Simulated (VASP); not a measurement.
# Quasiparticle energies of AlN in VASP, part 7 of 8

Aim: the quasiparticle gap of AlN, and what it costs to get it. The cell is of the wurtzite type, one of the forms listed for this formula. The start is a cell from a database of measured crystal structures.

VASP 6.6.1, plane waves and PAW; the level of theory is named at each step.

So far, quasiparticle gap on the mesh (eV): step 5 (evGW0, evGW0 on LDA) 6.14; step 6 (evGW, evGW on LDA) 6.57. Also gap on the k-mesh (eV): step 4 (empty bands, functional LDA) 4.21.

The database entry behind the starting cell differs from later determinations by our own check (inner coordinate u about 0.002 short), so it need not match the best structure at ambient conditions.

### Step 7. QPGW0 (continued)

Level of this step: QPGW0 on LDA; plane waves and PAW (Al_GW, N_GW) (VASP).

From OUTCAR (step 7):

```text
   NELECT =      16.0000    total number of electrons

 E-fermi :   7.1275

 QP shifts <psi_nk| G(iteration)W_0 |psi_nk>: iteration 1
 k-point   1 :       0.0000    0.0000    0.0000
  band No. DFT-energies  QP-energies  QP-e(diag)   sigma(DFT)    Z            occupation
    ...
      5       4.1393       3.2243       3.2257       2.9557       0.7719       2.0000
      6       4.7997       3.9584       3.9590       3.7169       0.7764       2.0000
      7       4.7997       3.9584       3.9590       3.7169       0.7764       2.0000
      8       5.0229       4.2201       4.2226       3.9910       0.7755       2.0000
      9       9.2322      10.0559      10.0587      10.2537       0.8091       0.0000
     10      11.5403      12.6040      12.6026      12.8427       0.8157       0.0000
     11      15.4875      16.7855      16.7835      17.2090       0.7529       0.0000
     12      15.9438      17.1316      17.1356      17.4298       0.8020       0.0000
    ...

     24      27.4903      27.4903      27.4903      27.4903       1.0000       0.0000

 k-point   2 :       0.1667    0.0000    0.0000
  band No. DFT-energies  QP-energies  QP-e(diag)   sigma(DFT)    Z            occupation
    ...
      5       3.5171       2.5776       2.5797       2.3001       0.7703       2.0000
      6       3.7444       2.7767       2.7901       2.5044       0.7696       2.0000
      7       4.7186       3.8683       3.8692       3.6227       0.7751       2.0000
      8       4.8463       4.0226       4.0254       3.7864       0.7744       2.0000
      9      10.4744      11.4125      11.4047      11.6380       0.7995       0.0000
     10      12.5829      13.7110      13.7126      13.9813       0.8078       0.0000
     11      14.0584      15.1648      15.1797      15.4862       0.7854       0.0000
     12      14.6134      15.7630      15.7687      16.0642       0.7963       0.0000
    ...

 QP shifts <psi_nk| G(iteration)W_0 |psi_nk>: iteration 2
 k-point   1 :       0.0000    0.0000    0.0000
  band No. DFT-energies  QP-energies  QP-e(diag)   sigma(DFT)    Z            occupation
    ...
      5       3.2243       3.0461       3.0467       2.9948       0.7739       2.0000
      6       3.9584       3.7949       3.7952       3.7490       0.7795       2.0000
      7       3.9584       3.7949       3.7952       3.7490       0.7795       2.0000
      8       4.2201       4.0644       4.0650       4.0211       0.7794       2.0000
      9      10.0559      10.1718      10.1700      10.1961       0.8140       0.0000
     10      12.6040      12.7570      12.7551      12.7888       0.8175       0.0000
     11      16.7855      17.0107      17.0036      17.0767       0.7490       0.0000
     12      17.1316      17.3199      17.3200      17.3662       0.8029       0.0000
    ...

 QP shifts <psi_nk| G(iteration)W_0 |psi_nk>: iteration 3
 k-point   1 :       0.0000    0.0000    0.0000
  band No. DFT-energies  QP-energies  QP-e(diag)   sigma(DFT)    Z            occupation
    ...
      5       3.0461       2.9952       2.9957       2.9810       0.7746       2.0000
      6       3.7949       3.7451       3.7452       3.7312       0.7800       2.0000
      7       3.7949       3.7451       3.7452       3.7312       0.7800       2.0000
      8       4.0644       4.0162       4.0165       4.0030       0.7800       2.0000
      9      10.1718      10.1858      10.1826      10.1851       0.8146       0.0000
     10      12.7570      12.7811      12.7793      12.7843       0.8176       0.0000
     11      17.0107      17.0373      17.0298      17.0361       0.7496       0.0000
     12      17.3199      17.3544      17.3542      17.3626       0.8034       0.0000
    ...

 QP shifts <psi_nk| G(iteration)W_0 |psi_nk>: iteration 4
 k-point   1 :       0.0000    0.0000    0.0000
  band No. DFT-energies  QP-energies  QP-e(diag)   sigma(DFT)    Z            occupation
    ...
      5       2.9952       2.9811       2.9816       2.9777       0.7745       2.0000
      6       3.7451       3.7307       3.7309       3.7268       0.7800       2.0000
      7       3.7451       3.7307       3.7309       3.7268       0.7800       2.0000
      8       4.0162       4.0020       4.0023       3.9984       0.7800       2.0000
      9      10.1858      10.1881      10.1853      10.1852       0.8147       0.0000
     10      12.7811      12.7863      12.7849      12.7857       0.8180       0.0000
     11      17.0373      17.0394      17.0322      17.0304       0.7496       0.0000
     12      17.3544      17.3623      17.3621      17.3640       0.8034       0.0000
    ...

[... 17 parts as in an earlier step ...]

[... 28 further parts left out ...]
```

Numbers from this step:

```yaml
quasiparticle_gap_on_the_mesh: 6.186 eV
smallest_direct_quasiparticle_gap_on_the_mesh: 6.186 eV
```

QP gap by iteration, by row:

```
iteration  gap (eV)  direct gap (eV)
        1     5.836            5.836
        2     6.107            6.107
        3      6.17             6.17
        4     6.186            6.186
```

GW takes the gap from 4.209 to 6.186 eV. That is +50 meV against evGW0 on LDA. The last pass still moved it by +16 meV. The value holds for 232 bands, ENCUTGW = 180 eV and this mesh, and isn't shown to be converged in them.

### Step 8. Orbitals for another starting point

This step: LDA; plane waves and PAW (Al_GW, N_GW) (VASP 6.6.1).

A hybrid converges faster from good orbitals, so a cheap LDA run writes WAVECAR first.

File INCAR:

```
SYSTEM = AlN
PREC = Accurate
ENCUT = 450
EDIFF = 1E-05
NELM = 100
ISMEAR = 0
SIGMA = 0.01
LREAL = .FALSE.
ALGO = Normal
GGA = CA
NBANDS = 14
LORBIT = 11
LWAVE = .TRUE.
LCHARG = .FALSE.
KPAR = 4
```

File POSCAR:

```
AlN
1.0
    3.1130000000      0.0000000000      0.0000000000
   -1.5565000000      2.6959370820      0.0000000000
    0.0000000000      0.0000000000      4.9810000000
Al N
2 2
Direct
    0.6666666667      0.3333333333      0.4990517037
    0.3333333333      0.6666666667      0.9990517037
    0.6666666667      0.3333333333      0.8809482963
    0.3333333333      0.6666666667      0.3809482963
```

File KPOINTS:

```
Automatic mesh
0
Gamma
6 6 4
0 0 0
```

Potentials, in the order of the species: Al_GW and N_GW (LDA family, release 64).

Command:

```
$ mpirun -np 4 vasp_std
```

What it wrote:

```text
[... set-up lines as in an earlier step ...]
 entering main loop
       N       E                     dE             d eps       ncg     rms          rms(c)
[... 11 cycles as in an earlier step ...]
DAV:  12    -0.328699054960E+02    0.51713E-07   -0.76806E-07   468   0.868E-03
   1 F= -.32869905E+02 E0= -.32869905E+02  d E =-.220283E-29
 writing wavefunctions
```

Wall time 3.6 s (4 MPI ranks of Intel Xeon Platinum 8488C (Sapphire Rapids), shared host); peak memory 0.51 GiB.

Parts of OUTCAR (step 8):

```text
   NELECT =      16.0000    total number of electrons

 E-fermi :   5.1000

 k-point     1 :       0.0000    0.0000    0.0000
  band No.  band energies     occupation
    ...
      4       4.1401      2.00000
      5       4.1401      2.00000
      6       4.8006      2.00000
      7       4.8006      2.00000
      8       5.0238      2.00000
      9       9.2326      0.00000
     10      11.5404      0.00000
     11      15.4881      0.00000
     12      15.9437      0.00000
     13      15.9437      0.00000
    ...

  Total       -1.7115391     -1.7115391     -1.6039803      0.0000000      0.0000000      0.0000000
  in kB      -65.5982125    -65.5982125    -61.4757999      0.0000000      0.0000000      0.0000000
  external PRESSURE =     -64.2240749 kB  Pullay stress =       0.0000000 kB

 POSITION                                       TOTAL-FORCE (eV/Angst)
 -----------------------------------------------------------------------------------
      1.55650      0.89865      2.48578         0.000000     -0.000000      0.000967
     -0.00000      1.79729      4.97628        -0.000000      0.000000      0.000967
      1.55650      0.89865      4.38800        -0.000000      0.000000     -0.000967
     -0.00000      1.79729      1.89750         0.000000     -0.000000     -0.000967
 -----------------------------------------------------------------------------------
    total drift:                               -0.000000     -0.000000     -0.000697

  FREE ENERGIE OF THE ION-ELECTRON SYSTEM (eV)
  ---------------------------------------------------
  free  energy   TOTEN  =       -32.8699054960 eV

  energy  without entropy=      -32.8699054960  energy(sigma->0) =      -32.86990550

[... 10 parts as in an earlier step ...]

[... 7 further parts left out ...]
```

Numbers from this step:

```
Fermi energy : 5.1 eV
pressure     : -6.422 GPa
```

The run ends at a pressure of -6.42 GPa, with forces up to 9.7e-4 eV/Å.

### Step 9. Another starting point

This step: HSE06; plane waves and PAW (Al_GW, N_GW) (VASP 6.6.1).

To see how much the result owes to its start, the ground state is made again with HSE06. A small SIGMA keeps every occupation at zero or full.

File INCAR:

```
SYSTEM = AlN
PREC = Accurate
ENCUT = 450
EDIFF = 1E-08
NELM = 100
ISMEAR = 0
SIGMA = 0.01
LREAL = .FALSE.
ALGO = Normal
LHFCALC = .TRUE.
AEXX = 0.25
GGA = PE
HFSCREEN = 0.2
LASPH = .TRUE.
NBANDS = 14
PRECFOCK = Fast
LORBIT = 11
LWAVE = .TRUE.
LCHARG = .FALSE.
KPAR = 4
```

POSCAR is that of step 8.

KPOINTS is that of step 8.

The run starts from files that an earlier step left in the folder.

Command:

```
$ mpirun -np 4 vasp_std
```

What it wrote:

```text
[banner, memory and clock lines left out]
running    4 mpi-ranks, on    1 nodes
 distrk:  each k-point on    1 cores,    4 groups
 distr:  one band on    1 cores,    1 groups

 POSCAR found type information on POSCAR AlN
 POSCAR found :  2 types and       4 ions
 [... a notice as in an earlier step ...]

 LDA part: xc-table for (Slater+PW92), standard interpolation
 found WAVECAR, reading the header
 POSCAR, INCAR and KPOINTS ok, starting setup
 FFT: planning ... GRIDC
 FFT: planning ... GRID_SOFT
 FFT: planning ... GRID
 reading WAVECAR
 the WAVECAR file was read successfully
 initial charge from wavefunction
 entering main loop
       N       E                     dE             d eps       ncg     rms          rms(c)
DAV:   1    -0.349935006311E+02   -0.34994E+02   -0.95619E-01   624   0.139E+01    0.758E-01
DAV:   2    -0.349950766329E+02   -0.15760E-02   -0.26010E-02   774   0.175E+00    0.507E-01
DAV:   3    -0.349900401364E+02    0.50365E-02   -0.59668E-03   816   0.652E-01    0.324E-01
DAV:   4    -0.349893693474E+02    0.67079E-03   -0.11085E-03   804   0.236E-01    0.214E-01
DAV:   5    -0.349890214332E+02    0.34791E-03   -0.12091E-04   750   0.183E-01    0.121E-01
DAV:   6    -0.349889025497E+02    0.11888E-03   -0.69526E-05   780   0.127E-01    0.652E-02
DAV:   7    -0.349888658333E+02    0.36716E-04   -0.14246E-05   762   0.589E-02    0.366E-02
DAV:   8    -0.349888532171E+02    0.12616E-04   -0.35874E-06   768   0.269E-02    0.214E-02
DAV:   9    -0.349888491985E+02    0.40186E-05   -0.15321E-06   818   0.158E-02    0.127E-02
DAV:  10    -0.349888480415E+02    0.11570E-05   -0.47627E-07   768   0.102E-02    0.748E-03
DAV:  11    -0.349888477345E+02    0.30701E-06   -0.16354E-07   798   0.640E-03    0.434E-03
DAV:  12    -0.349888476639E+02    0.70659E-07   -0.58208E-08   750   0.377E-03    0.252E-03
DAV:  13    -0.349888476608E+02    0.30710E-08   -0.18658E-08   528   0.216E-03
   1 F= -.34988848E+02 E0= -.34988848E+02  d E =-.490851E-15
 writing wavefunctions
```

The job ended after 4.7 min (4 MPI ranks; peak memory 0.98 GiB; 18 min of CPU time).

From OUTCAR (step 9):

```text
   k-points           NKPTS =     21   k-points in BZ     NKDIM =    144   number of bands    NBANDS=     14

   NELECT =      16.0000    total number of electrons

  exchange ACFDT corr.  =         0.00000000  see jH, gK, PRB 81, 115126

 E-fermi :   4.4240

 k-point     1 :       0.0000    0.0000    0.0000
  band No.  band energies     occupation
    ...
      4       3.4038      2.00000
      5       3.4038      2.00000
      6       4.1292      2.00000
      7       4.1293      2.00000
      8       4.3739      2.00000
      9       9.9259      0.00000
     10      12.4746      0.00000
     11      16.8448      0.00000
     12      17.1073      0.00000
     13      17.1073      0.00000
    ...

 POSITION                                       TOTAL-FORCE (eV/Angst)
 -----------------------------------------------------------------------------------
      1.55650      0.89865      2.48578         0.000000      0.000000     -0.001420
     -0.00000      1.79729      4.97628        -0.000000     -0.000000     -0.001420
      1.55650      0.89865      4.38800        -0.000000      0.000000      0.001420
     -0.00000      1.79729      1.89750         0.000000     -0.000000      0.001420
 -----------------------------------------------------------------------------------
    total drift:                               -0.000000      0.000000     -0.005016

  FREE ENERGIE OF THE ION-ELECTRON SYSTEM (eV)
  ---------------------------------------------------
  free  energy   TOTEN  =       -34.9888476608 eV

  energy  without entropy=      -34.9888476608  energy(sigma->0) =      -34.98884766

[... 8 parts as in an earlier step ...]

[... 8 further parts left out ...]
```

The PAW data sets were made with LDA, a small mismatch for this functional.

Numbers from this step:

```
free energy (TOTEN)            : -34.99 eV
Fermi energy                   : 4.424 eV
gap on the k-mesh              : 5.552 eV
least direct gap on the k-mesh : 5.552 eV
```

### Step 10. Empty bands, functional HSE06

ALGO = Exact makes the empty bands from the converged ground state in one step. LOPTICS writes the k-derivatives of the orbitals (WAVEDER), which give the long-wavelength limit of the screening.

File INCAR:

```
SYSTEM = AlN
PREC = Accurate
ENCUT = 450
ISMEAR = 0
SIGMA = 0.01
LREAL = .FALSE.
LHFCALC = .TRUE.
AEXX = 0.25
GGA = PE
HFSCREEN = 0.2
LASPH = .TRUE.
NBANDS = 232
PRECFOCK = Fast
ALGO = Exact
NELM = 1
LWAVE = .TRUE.
LCHARG = .FALSE.
LOPTICS = .TRUE.
NEDOS = 1000
CSHIFT = 0.1
```

POSCAR is that of step 9.

KPOINTS is that of step 9.

The WAVECAR or CHGCAR of an earlier step is read.

Command:

```
$ mpirun -np 4 vasp_std
```

What it wrote:

```text
[banner, memory and clock lines left out]
running    4 mpi-ranks, on    1 nodes
[...]
[... a notice as in an earlier step ...]

 LDA part: xc-table for (Slater+PW92), standard interpolation
 found WAVECAR, reading the header
  number of bands has changed, file:    14 present:   232
  trying to continue reading WAVECAR, but it might fail
 POSCAR, INCAR and KPOINTS ok, starting setup
[...]
reading WAVECAR
 random initialization beyond band           14
 the WAVECAR file was read successfully
 initial charge from wavefunction
 entering main loop
       N       E                     dE             d eps       ncg     rms          rms(c)
DIA:   1    -0.349888477191E+02   -0.34989E+02    0.00000E+00     0   0.000E+00
   1 F= -.34988848E+02 E0= -.34988848E+02  d E =-.184688E-22
 writing wavefunctions
 optical routines
 imaginary and real dielectric function
 recalculating local potential from charge density
 direction            1
 direction            2
 direction            3
```

Elapsed: 31 min, on 4 MPI ranks; peak memory 1.7 GiB; 1.8 h of CPU time.

Parts of OUTCAR (step 10):

```text
 POSITION                                       TOTAL-FORCE (eV/Angst)
 -----------------------------------------------------------------------------------
      1.55650      0.89865      2.48578        -0.000000      0.000000     -0.001424
     -0.00000      1.79729      4.97628         0.000000     -0.000000     -0.001424
      1.55650      0.89865      4.38800        -0.000000     -0.000000      0.001424
     -0.00000      1.79729      1.89750         0.000000     -0.000000      0.001424
 -----------------------------------------------------------------------------------
    total drift:                                0.000000     -0.000000     -0.005041

  FREE ENERGIE OF THE ION-ELECTRON SYSTEM (eV)
  ---------------------------------------------------
  free  energy   TOTEN  =       -34.9888477191 eV

  energy  without entropy=      -34.9888477191  energy(sigma->0) =      -34.98884772

[... 2 parts as in an earlier step ...]

[... 1 further part left out ...]
[key lines of the parts left out:]
E-fermi :   4.4390
```

### Rerun on a finer frequency grid

The main run discussed here is shown in an earlier part, not in this one.

One setting of the run of evGW0 on LDA for AlN with 232 bands and a gap of 6.136 eV needs a second look, although the log doesn't warn of it: the frequency grid. The input set NOMEGA = 48 and nothing else about the grid, which reaches 227 eV with a spacing of 0.66 eV near 10 eV. A coarse grid also brings a wide broadening, because the default CSHIFT goes as OMEGAMAX/NOMEGA, and that shifts the quasiparticle levels.

The rerun takes more frequencies, sets the end of the grid's dense part (OMEGAMAX), and fixes CSHIFT so that grid and broadening can be tested one at a time. After a fresh ground state and empty bands, the GW step runs with these changes:

```diff
-NOMEGA = 48
+NOMEGA = 384
+KPAR = 2
+MAXMEM = 1400
+OMEGAMAX = 30
+CSHIFT = 0.2
```

MAXMEM only caps each rank's memory and KPAR shares the k points among the ranks. Started by `mpirun -np 16 vasp_std`, it gives these band edges in OUTCAR:

```text
 k-point   1 :       0.0000    0.0000    0.0000
  band No. old QP-enery  QP-energies   sigma(KS)   T+V_ion+V_H  V^pw_x(r,r')   Z            occupation Imag(sigma)
    ...
      8       4.0622       4.0564     -17.9756      22.0303     -20.7284       0.7811       2.0000       0.0143
      9      10.1658      10.1663     -11.8534      22.0198      -7.9437       0.8163       0.0000      -0.0418
```

The series that tests it:

| run | NOMEGA | OMEGAMAX (eV) | CSHIFT (eV) | spacing near 10 eV (eV) | gap (eV) | wall time |
| --- | --- | --- | --- | --- | --- | --- |
| first run | 48 | default | default | 0.66 | 6.136 | 19 min |
| the same again | 48 | default | default | 0.66 | 6.136 | 8.9 min |
| test | 192 | 30 | 0.4 | 0.30 | 6.123 | 11 min |
| test | 192 | 30 | 0.2 | 0.30 | 6.110 | 9.3 min |
| rerun | 384 | 30 | 0.2 | 0.15 | 6.110 | 13 min |

Doubling the grid from 192 to 384 points moves the gap by under 1 meV. Halving the broadening from 0.4 to 0.2 eV moves it by 13 meV. So the frequency integration is now good to about 0.02 eV. The first run was on 4 MPI ranks of Intel Xeon Platinum 8488C (Sapphire Rapids), shared host. The new runs used another build of VASP 6.6.1, on 16 MPI ranks of AMD EPYC (Zen 3) in a virtual machine, shared host.

Each of these GW runs was repeated in this way:

| run | first gap (eV) | rerun (eV) | change (eV) | NOMEGA | last doubling (eV) | wall time, on various hosts |
| --- | --- | --- | --- | --- | --- | --- |
| evGW0 on LDA | 6.136 | 6.110 | -0.026 | 48 → 384 | 0.000 | 19 min (4 ranks) → 13 min (16 ranks) |
| evGW on LDA | 6.565 | 6.540 | -0.025 | 48 → 384 | -0.001 | 19 min (4 ranks) → 17 min (16 ranks) |
| QPGW0 on LDA | 6.186 | 6.156 | -0.031 | 48 → 384 | 0.000 | 82 min (4 ranks) → 43 min (4 ranks) |

The gaps move by -0.031 to -0.025 eV. The reruns' values replace the first ones, but for the doubts below. Anything else that rests on VASP's first quasiparticle levels still carries the first grid's error. Convergence in the bands, the response cutoff and the k mesh is a separate matter, which this test doesn't settle.

- EvGW on LDA. The last of its 4 passes still moves the gap by 0.04 eV, so it hasn't reached self-consistency.
- QPGW0 on LDA. Iterated levels are sensitive to grid and broadening: over the finer runs of its series the gap ranges from 6.16 to 6.17 eV, so the rerun's is at least that uncertain.

[end of part 7 of 8]

[Lines on the potential files, build, host, timing and source positions are cut from VASP's logs without a mark.]

[Logs are printed without paths, hosts, clocks, repeated set-up lines and the standing remarks that a program may print on its own settings, such as how far it seeks lower states.]

[Hosts, paths, dates, database ids (printed as entryN), source tags and the programs' standing remarks are cut or masked in the printed files.]

[Pressures printed for these runs are not shown converged in the cutoff: they can be off by several GPa and have the wrong sign.]
